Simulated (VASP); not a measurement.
# VASP on Ba3Sn: levels and jobs varied

Aim: see what Ba3Sn gives as the level of theory, the job and the settings change. The steps: relaxation of the start cell, reference run, relaxation driven by ASE (revPBE + D3) and BFGS in ASE (PW91 + D4, cell compressed). The cell is invented: it takes the structure of a Materials Project entry for Ca3Sn (space group 221 there), with some of its atoms replaced by other elements, volume scaled by an estimate. It may not be a known or stable phase.

Main program and level: VASP 6.6.1; PBE; plane waves and PAW (Ba_sv, Sn_d), in the first sound run; inputs show where later runs differ.

The structure was built from a prototype and need not be the compound's stable phase.

## 1. The structure

Before any relaxation, the start is as follows. It takes space group Pm-3m (No. 221, cubic). Conventional cell: a = 5.634 Å, b = 5.634 Å, c = 5.634 Å, α = 90.00°, β = 90.00°, γ = 90.00°. Ba has 8 Ba at 3.98 Å and 4 Sn at 3.98 Å nearest. Nearest to Sn lie 12 Ba at 3.98 Å. It derives from Ca3Sn. It takes the structure of a Materials Project entry for Ca3Sn (space group 221 there), with some of its atoms replaced by other elements, volume scaled by an estimate. Farther neighbours are not listed.

## 2. Relaxation of the start cell

The start need not lie at this functional's minimum. ISIF = 3 frees volume, shape and positions, and EDIFFG sets the threshold on forces and stress at which the search stops. PBE, the usual starting point, adds the gradient of the density.

INCAR

```
SYSTEM = Ba3Sn
PREC = Accurate
ENCUT = 400
EDIFF = 1E-06
NELM = 100
ISMEAR = -1
SIGMA = 0.05
LREAL = .FALSE.
ALGO = Normal
GGA = PE
LORBIT = 11
LWAVE = .FALSE.
LCHARG = .FALSE.
KPAR = 2
IBRION = 2
NSW = 60
ISIF = 3
EDIFFG = -0.01
```

POSCAR

```
Ba3Sn
1.0
    5.6340810000      0.0000000000      0.0000000000
    0.0000000000      5.6340810000      0.0000000000
    0.0000000000      0.0000000000      5.6340810000
Ba Sn
3 1
Direct
    0.0000000000      0.5000000000      0.5000000000
    0.5000000000      0.0000000000      0.5000000000
    0.5000000000      0.5000000000      0.0000000000
    0.0000000000      0.0000000000      0.0000000000
```

KPOINTS

```
Automatic mesh
0
Gamma
4 4 4
0 0 0
```

PAW data sets: Ba_sv and Sn_d (PBE family, release 64).

Command:

```sh
$ mpirun -np 2 vasp_std
```

The program printed:

```text
[banner, memory and clock lines left out]
running    2 mpi-ranks, on    1 nodes
 distrk:  each k-point on    1 cores,    2 groups
 distr:  one band on    1 cores,    1 groups

 POSCAR found type information on POSCAR BaSn
 POSCAR found :  2 types and       4 ions
 LDA part: xc-table for (Slater+PW92), standard interpolation
 POSCAR, INCAR and KPOINTS ok, starting setup
 FFT: planning ... GRIDC
 FFT: planning ... GRID_SOFT
 FFT: planning ... GRID
 WAVECAR not read
 entering main loop
       N       E                     dE             d eps       ncg     rms          rms(c)
DAV:   1     0.378269172422E+03    0.37827E+03   -0.17007E+04   520   0.134E+03
DAV:   2     0.263449820259E+02   -0.35192E+03   -0.34677E+03   676   0.333E+02
DAV:   3    -0.832762027437E+01   -0.34673E+02   -0.34063E+02   662   0.115E+02
[... 6 lines left out ...]
DAV:  10    -0.109330561726E+02   -0.90063E-04   -0.14075E-04   734   0.613E-02    0.117E-02
DAV:  11    -0.109330600895E+02   -0.39170E-05   -0.46546E-05   690   0.238E-02    0.385E-03
DAV:  12    -0.109330598737E+02    0.21587E-06   -0.83552E-06   458   0.576E-03
|                                                                             |
|               ----> ADVICE to this user running VASP <----                  |
|                                                                             |
|     Your highest band is occupied at some k-points! Unless you are          |
|     performing a calculation for an insulator or semiconductor, without     |
|     unoccupied bands, you have included TOO FEW BANDS!! Please increase     |
|     the parameter NBANDS in file INCAR to ensure that the highest band      |
|     is unoccupied at all k-points. It is always recommended to include      |
|     a few unoccupied bands to accelerate the convergence of                 |
|     molecular-dynamics runs (even for insulators or semiconductors),        |
|     since the presence of unoccupied bands improves wavefunction            |
|     prediction and helps to suppress 'band-crossings'.                      |
|                                                                             |

   1 F= -.10933060E+02 E0= -.10927521E+02  d E =-.109331E+02
 curvature:   0.00 expect dE= 0.000E+00 dE for cont linesearch  0.000E+00
 trial: gam= 0.00000 g(F)=  0.000E+00 g(S)=  0.191E-02 ort = 0.000E+00 (trialstep = 0.100E+01)
 search vector abs. value=  0.191E-02
 bond charge predicted
       N       E                     dE             d eps       ncg     rms          rms(c)
DAV:   1    -0.109557967850E+02   -0.22737E-01   -0.59322E-01   542   0.669E+00    0.714E-01
DAV:   2    -0.109392419980E+02    0.16555E-01   -0.41129E-02   636   0.168E+00    0.348E-01
DAV:   3    -0.109340940298E+02    0.51480E-02   -0.20240E-02   702   0.106E+00    0.638E-02
[... 3 lines left out ...]
DAV:   7    -0.109343015545E+02   -0.85255E-05   -0.56549E-06   590   0.125E-02    0.369E-03
DAV:   8    -0.109343036501E+02   -0.20956E-05   -0.11011E-06   350   0.598E-03    0.391E-04
DAV:   9    -0.109343034150E+02    0.23517E-06   -0.20212E-07   334   0.244E-03
|                                                                             |
|               ----> ADVICE to this user running VASP <----                  |
|                                                                             |
|     Your highest band is occupied at some k-points! Unless you are          |
|     performing a calculation for an insulator or semiconductor, without     |
|     unoccupied bands, you have included TOO FEW BANDS!! Please increase     |
|     the parameter NBANDS in file INCAR to ensure that the highest band      |
|     is unoccupied at all k-points. It is always recommended to include      |
|     a few unoccupied bands to accelerate the convergence of                 |
|     molecular-dynamics runs (even for insulators or semiconductors),        |
|     since the presence of unoccupied bands improves wavefunction            |
|     prediction and helps to suppress 'band-crossings'.                      |
|                                                                             |

   2 F= -.10934303E+02 E0= -.10928672E+02  d E =-.124354E-02
 trial-energy change:   -0.001244  1 .order   -0.001220   -0.001912   -0.000528
 step:   1.3368(harm=  1.3818)  dis= 0.00000  next Energy=   -10.934393 (dE=-0.133E-02)
 bond charge predicted
       N       E                     dE             d eps       ncg     rms          rms(c)
DAV:   1    -0.109368457852E+02   -0.25421E-02   -0.67571E-02   542   0.227E+00    0.241E-01
DAV:   2    -0.109349592331E+02    0.18866E-02   -0.46621E-03   630   0.565E-01    0.117E-01
DAV:   3    -0.109343699386E+02    0.58929E-03   -0.23065E-03   702   0.360E-01    0.217E-02
DAV:   4    -0.109343888822E+02   -0.18944E-04   -0.12662E-04   626   0.506E-02    0.143E-02
DAV:   5    -0.109343972904E+02   -0.84082E-05   -0.95444E-06   580   0.114E-02    0.915E-03
DAV:   6    -0.109344036039E+02   -0.63135E-05   -0.26305E-06   452   0.111E-02    0.347E-03
DAV:   7    -0.109344060292E+02   -0.24253E-05   -0.56016E-07   288   0.538E-03    0.107E-03
DAV:   8    -0.109344067205E+02   -0.69136E-06   -0.24445E-07   284   0.342E-03
|                                                                             |
|               ----> ADVICE to this user running VASP <----                  |
|                                                                             |
|     Your highest band is occupied at some k-points! Unless you are          |
|     performing a calculation for an insulator or semiconductor, without     |
|     unoccupied bands, you have included TOO FEW BANDS!! Please increase     |
|     the parameter NBANDS in file INCAR to ensure that the highest band      |
|     is unoccupied at all k-points. It is always recommended to include      |
|     a few unoccupied bands to accelerate the convergence of                 |
|     molecular-dynamics runs (even for insulators or semiconductors),        |
|     since the presence of unoccupied bands improves wavefunction            |
|     prediction and helps to suppress 'band-crossings'.                      |
|                                                                             |

   3 F= -.10934407E+02 E0= -.10928738E+02  d E =-.134685E-02
 curvature:  -0.68 expect dE=-0.202E-05 dE for cont linesearch -0.202E-05
 trial: gam=-0.03780 g(F)=  0.399E-66 g(S)=  0.296E-05 ort = 0.752E-04 (trialstep = 0.107E+01)
 search vector abs. value=  0.468E-08
 reached required accuracy - stopping structural energy minimisation
```

Elapsed: 2.3 min, on 2 MPI ranks of AMD EPYC 7R43, shared host; peak memory 0.43 GiB.

The logs omit lines about the potential files and the build; timing stands in the text.

OUTCAR, selected parts (step 2):

```text
ion  position               nearest neighbor table
   1  0.000  0.500  0.500-   2 3.98   3 3.98   4 3.98   3 3.98   4 3.98   2 3.98   4 3.98   4 3.98
                             2 3.98   3 3.98   3 3.98   2 3.98
   2  0.500  0.000  0.500-   1 3.98   3 3.98   4 3.98   3 3.98   4 3.98   1 3.98   3 3.98   3 3.98
                             1 3.98   4 3.98   4 3.98   1 3.98
[... 7 lines left out ...]

 Subroutine GETGRP returns: Found 48 space group operations
 (whereof 48 operations were pure point group operations)

The static configuration has the point symmetry O_h .

 Found     10 irreducible k-points:

   k-points           NKPTS =     10   k-points in BZ     NKDIM =     10   number of bands    NBANDS=     26

   dimension x,y,z NGX =    40 NGY =   40 NGZ =   40
   dimension x,y,z NGXF=    80 NGYF=   80 NGZF=   80

   ENCUT  =  400.0 eV  29.40 Ry    5.42 a.u.   9.19  9.19  9.19*2*pi/ulx,y,z

   NELECT =      44.0000    total number of electrons

 k-points in reciprocal lattice and weights: Automatic mesh
   0.00000000  0.00000000  0.00000000       0.016
   0.25000000  0.00000000  0.00000000       0.094
   0.50000000  0.00000000  0.00000000       0.047
   0.25000000  0.25000000  0.00000000       0.188
   0.50000000  0.25000000  0.00000000       0.188
   0.50000000  0.50000000  0.00000000       0.047
   0.25000000  0.25000000  0.25000000       0.125
   0.50000000  0.25000000  0.25000000       0.188
   0.50000000  0.50000000  0.25000000       0.094
   0.50000000  0.50000000  0.50000000       0.016

 average (electrostatic) potential at core
       1 -37.5716       2 -37.5716       3 -37.5716       4-102.9591

 E-fermi :   3.2584

 k-point     1 :       0.0000    0.0000    0.0000
  band No.  band energies     occupation
    ...
     20       2.9737      1.99328
     21       2.9737      1.99328
     22       3.2274      1.30063
     23       3.2274      1.30063
     24       3.2274      1.30063
     25       3.4498      0.04260
     26       3.4498      0.04260

 k-point     2 :       0.2500    0.0000    0.0000
  band No.  band energies     occupation
    ...
     18      -3.1694      2.00000
     19       1.4884      2.00000
     20       2.0741      2.00000
     21       2.7365      1.99994
     22       2.7365      1.99994
     23       3.3957      0.12056
     24       3.4644      0.03196
     25       3.9595      0.00000
     26       4.1680      0.00000

 k-point     3 :       0.5000    0.0000    0.0000
  band No.  band energies     occupation
    ...
     18      -2.9455      2.00000
     19       0.9784      2.00000
     20       2.4961      2.00000
     21       2.4961      2.00000
     22       2.5475      2.00000
     23       3.6291      0.00120
     24       4.2674      0.00000
     25       5.0474      0.00000
     26       5.0866      0.00000

  Total       -0.0090457     -0.0090457     -0.0090457      0.0000000      0.0000000     -0.0000000
  in kB       -0.0819446     -0.0819446     -0.0819446      0.0000000      0.0000000     -0.0000000
  external PRESSURE =      -0.0819446 kB  Pullay stress =       0.0000000 kB

  energy-cutoff  :      400.00
  volume of cell :      176.86
      direct lattice vectors                 reciprocal lattice vectors
     5.613196801  0.000000000  0.000000000     0.178151602 -0.000000000  0.000000000
     0.000000000  5.613196801  0.000000000    -0.000000000  0.178151602 -0.000000000
    -0.000000000  0.000000000  5.613196801    -0.000000000 -0.000000000  0.178151602

 POSITION                                       TOTAL-FORCE (eV/Angst)
 -----------------------------------------------------------------------------------
     -0.00000      2.80660      2.80660        -0.000000      0.000000      0.000000
      2.80660      0.00000      2.80660        -0.000000      0.000000      0.000000
      2.80660      2.80660      0.00000         0.000000     -0.000000      0.000000
      0.00000      0.00000      0.00000         0.000000     -0.000000      0.000000
 -----------------------------------------------------------------------------------
    total drift:                                0.000000     -0.000000     -0.000000

  FREE ENERGIE OF THE ION-ELECTRON SYSTEM (eV)
  ---------------------------------------------------
  free  energy   TOTEN  =       -10.9344067205 eV

  energy  without entropy=      -10.9230684414  energy(sigma->0) =      -10.92873758

 reached required accuracy - stopping structural energy minimisation

 total charge
# of ion       s       p       d       tot
------------------------------------------
    1        2.047   5.551   0.366   7.964
    2        2.047   5.551   0.366   7.964
    3        2.047   5.551   0.366   7.964
    4        1.156   1.113   9.916  12.185
--------------------------------------------------
tot          7.296  17.765  11.014  36.076

[... 3 further parts left out ...]
```

The k-mesh is coarse for a metal. Harder data sets than Ba_sv exist (the GW ones), and pressures, volumes and forces can shift noticeably with them. The run keeps the 48 symmetry operations of its start, so it cannot find a distortion of lower symmetry.

Step by step:

```
step  energy less that of the first step (eV)  largest force (eV/Å)  pressure (GPa)  volume (Å³)
   1                                   0.0000                0.0000           -0.21       178.84
   2                                  -0.0012                0.0000           -0.06       177.36
   3                                  -0.0013                0.0000           -0.01       176.86
```

```
conventional cell, symmetrised  before  after  change
                         a (Å)   5.634  5.613  -0.4 %
                         b (Å)   5.634  5.613  -0.4 %
                         c (Å)   5.634  5.613  -0.4 %
              volume (Å³/atom)   44.71  44.22  -1.1 %
```

Final coordinates:

```xyz
4
Lattice="5.6132 0.0000 0.0000 0.0000 5.6132 0.0000 0.0000 0.0000 5.6132" Properties=species:S:1:pos:R:3 pbc="T T T"
Ba    0.0000    2.8066    2.8066
Ba    2.8066    0.0000    2.8066
Ba    2.8066    2.8066    0.0000
Sn    0.0000    0.0000    0.0000
```

Numbers from this step:

```
electrons                              : 44
bands                                  : 26
irreducible k-points                   : 10
symmetry operations                    : 48
free energy (TOTEN)                    : -10.93 eV
energy at zero smearing                : -10.93 eV
Fermi energy                           : 3.258 eV
pressure                               : -0.008194 GPa
metallic, judged on the points sampled : yes
SCF cycles over all ionic steps        : 29
```

It ends with forces that vanish by symmetry and a pressure of -0.01 GPa.

## 3. Reference run

A single point gives energy, forces and stress at these settings.

Changes to INCAR since step 2:

```diff
@@ -14,5 +14,2 @@
 KPAR = 2
-IBRION = 2
-NSW = 60
-ISIF = 3
-EDIFFG = -0.01
+ISIF = 2
```

POSCAR

```
Ba3Sn
1.0
    5.6131968006      0.0000000000      0.0000000000
    0.0000000000      5.6131968006      0.0000000000
    0.0000000000      0.0000000000      5.6131968006
Ba Sn
3 1
Direct
    0.0000000000      0.5000000000      0.5000000000
    0.5000000000      0.0000000000      0.5000000000
    0.5000000000      0.5000000000      0.0000000000
    0.0000000000      0.0000000000      0.0000000000
```

KPOINTS is that of step 2.

Command:

```sh
$ mpirun -np 2 vasp_std
```

The program printed:

```text
[... set-up lines as in an earlier step ...]
 entering main loop
       N       E                     dE             d eps       ncg     rms          rms(c)
DAV:   1     0.383951000906E+03    0.38395E+03   -0.16920E+04   528   0.135E+03
DAV:   2     0.285025228409E+02   -0.35545E+03   -0.34822E+03   690   0.337E+02
DAV:   3    -0.831869063815E+01   -0.36821E+02   -0.35753E+02   672   0.118E+02
[... 6 lines left out ...]
DAV:  10    -0.109340881133E+02   -0.85680E-04   -0.16522E-04   772   0.598E-02    0.114E-02
DAV:  11    -0.109340902263E+02   -0.21131E-05   -0.22415E-05   664   0.231E-02    0.336E-03
DAV:  12    -0.109340895211E+02    0.70521E-06   -0.41629E-06   476   0.511E-03
 [... a notice as in an earlier step ...]

   1 F= -.10934090E+02 E0= -.10928420E+02  d E =-.113381E-01
```

Wall time 57 s (2 MPI ranks); peak memory 0.42 GiB; 72 s of CPU time.

Parts of OUTCAR (step 3):

```text
  LATTYP: Found a simple cubic cell.
 ALAT       =     5.6131968006

The static configuration has the point symmetry O_h .

 Found     10 irreducible k-points:

   ENCUT  =  400.0 eV  29.40 Ry    5.42 a.u.   9.15  9.15  9.15*2*pi/ulx,y,z

   NELECT =      44.0000    total number of electrons

 E-fermi :   3.2584

 k-point     1 :       0.0000    0.0000    0.0000
  band No.  band energies     occupation
    ...
     20       2.9737      1.99328
     21       2.9737      1.99328
     22       3.2274      1.30056
     23       3.2274      1.30056
     24       3.2274      1.30042
     25       3.4497      0.04265
     26       3.4497      0.04265

 k-point     2 :       0.2500    0.0000    0.0000
  band No.  band energies     occupation
    ...
     18      -3.1695      2.00000
     19       1.4883      2.00000
     20       2.0740      2.00000
     21       2.7365      1.99994
     22       2.7365      1.99994
     23       3.3957      0.12054
     24       3.4644      0.03197
     25       3.9636      0.00000
     26       4.1680      0.00000

  Total       -0.0069628     -0.0069628     -0.0069628      0.0000000      0.0000000      0.0000000
  in kB       -0.0630758     -0.0630758     -0.0630758      0.0000000      0.0000000      0.0000000
  external PRESSURE =      -0.0630758 kB  Pullay stress =       0.0000000 kB

  energy-cutoff  :      400.00
  volume of cell :      176.86
      direct lattice vectors                 reciprocal lattice vectors
     5.613196801  0.000000000  0.000000000     0.178151602  0.000000000  0.000000000
     0.000000000  5.613196801  0.000000000     0.000000000  0.178151602  0.000000000
     0.000000000  0.000000000  5.613196801     0.000000000  0.000000000  0.178151602

 POSITION                                       TOTAL-FORCE (eV/Angst)
 -----------------------------------------------------------------------------------
      0.00000      2.80660      2.80660         0.000000      0.000000      0.000000
      2.80660      0.00000      2.80660         0.000000      0.000000      0.000000
      2.80660      2.80660      0.00000         0.000000      0.000000      0.000000
      0.00000      0.00000      0.00000         0.000000      0.000000      0.000000
 -----------------------------------------------------------------------------------
    total drift:                               -0.000000     -0.000000     -0.000000

  FREE ENERGIE OF THE ION-ELECTRON SYSTEM (eV)
  ---------------------------------------------------
  free  energy   TOTEN  =       -10.9340895211 eV

  energy  without entropy=      -10.9227514088  energy(sigma->0) =      -10.92842046

 total charge
# of ion       s       p       d       tot
------------------------------------------
    1        2.047   5.551   0.366   7.964
    2        2.047   5.551   0.366   7.964
    3        2.047   5.551   0.366   7.964
    4        1.156   1.113   9.916  12.185
--------------------------------------------------
tot          7.296  17.765  11.014  36.075

[... 4 parts as in an earlier step ...]

[... 6 further parts left out ...]
```

Numbers from this step:

```yaml
scf_cycles: 12
pressure: -0.006308 GPa
```

The pressure is -0.01 GPa and the largest force 0.000 eV/Å.

## A check: too few bands

The log of the single point in step 3 has this warning:

```text
|               ----> ADVICE to this user running VASP <----                  |
|     Your highest band is occupied at some k-points! Unless you are          |
|     performing a calculation for an insulator or semiconductor, without     |
|     unoccupied bands, you have included TOO FEW BANDS!! Please increase     |
|     the parameter NBANDS in file INCAR to ensure that the highest band      |
|     is unoccupied at all k-points. It is always recommended to include      |
|     a few unoccupied bands to accelerate the convergence of                 |
|     molecular-dynamics runs (even for insulators or semiconductors),        |
|     since the presence of unoccupied bands improves wavefunction            |
|     prediction and helps to suppress 'band-crossings'.                      |
```

With 26 bands, the top one holds electrons at some k points. With no empty band above it, the run can't tell whether further states should hold some too. If they should, the Fermi level and all that follows from it are off.

The rerun has more bands. Changes to INCAR:

```diff
+NBANDS = 48
```

Started by `mpirun -np 2 vasp_std`, it ends with:

```text
DAV:  10    -0.109341238606E+02   -0.16944E-03   -0.14761E-04  1160   0.449E-02    0.113E-02
DAV:  11    -0.109341236975E+02    0.16308E-06   -0.12082E-05  1200   0.176E-02    0.472E-03
DAV:  12    -0.109341232444E+02    0.45313E-06   -0.78813E-07   960   0.305E-03
   1 F= -.10934123E+02 E0= -.10928377E+02  d E =-.114915E-01
```

The runs side by side:

| run | bands | energy (eV) | Fermi energy (eV) | wall time |
| --- | --- | --- | --- | --- |
| first run | 26 | -10.9284 | 3.258 | 57 s |
| the same again | 26 | -10.9284 | 3.258 | 13 s |
| test | 40 | -10.9284 | 3.258 | 22 s |
| rerun | 48 | -10.9284 | 3.258 | 26 s |

The last two rows agree within 0.001 eV, so these results are converged in this setting to about that. The warning on the bands is gone from the rerun's log. The first run was on 2 MPI ranks of AMD EPYC 7R43 (Zen 3), shared host. The new runs used another build of VASP 6.6.1, on 2 MPI ranks of AMD EPYC (Zen 3) in a virtual machine, shared host.

Other runs of this study shared this setting, and were rerun too:

| run | quantity | first | rerun | wall time, on various hosts |
| --- | --- | --- | --- | --- |
| PBE cell relaxation (step 2) | energy (eV) | -10.9287 | -10.9287 | 2.3 min (2 ranks) → 57 s (2 ranks) |
|  | Fermi energy (eV) | 3.258 | 3.258 |  |

The tabulated results hardly change.

[end of part 1 of 2]

[Lines on the potential files, build, host, timing and source positions are cut from VASP's logs without a mark.]

[Logs are printed without paths, hosts, clocks, repeated set-up lines and the standing remarks that a program may print on its own settings, such as how far it seeks lower states.]

[Hosts, paths, dates, database ids (printed as entryN), source tags and the programs' standing remarks are cut or masked in the printed files.]

[In band tables of VASP the shares of atoms and orbitals are scaled to a sum of 1 inside the atoms' spheres.]
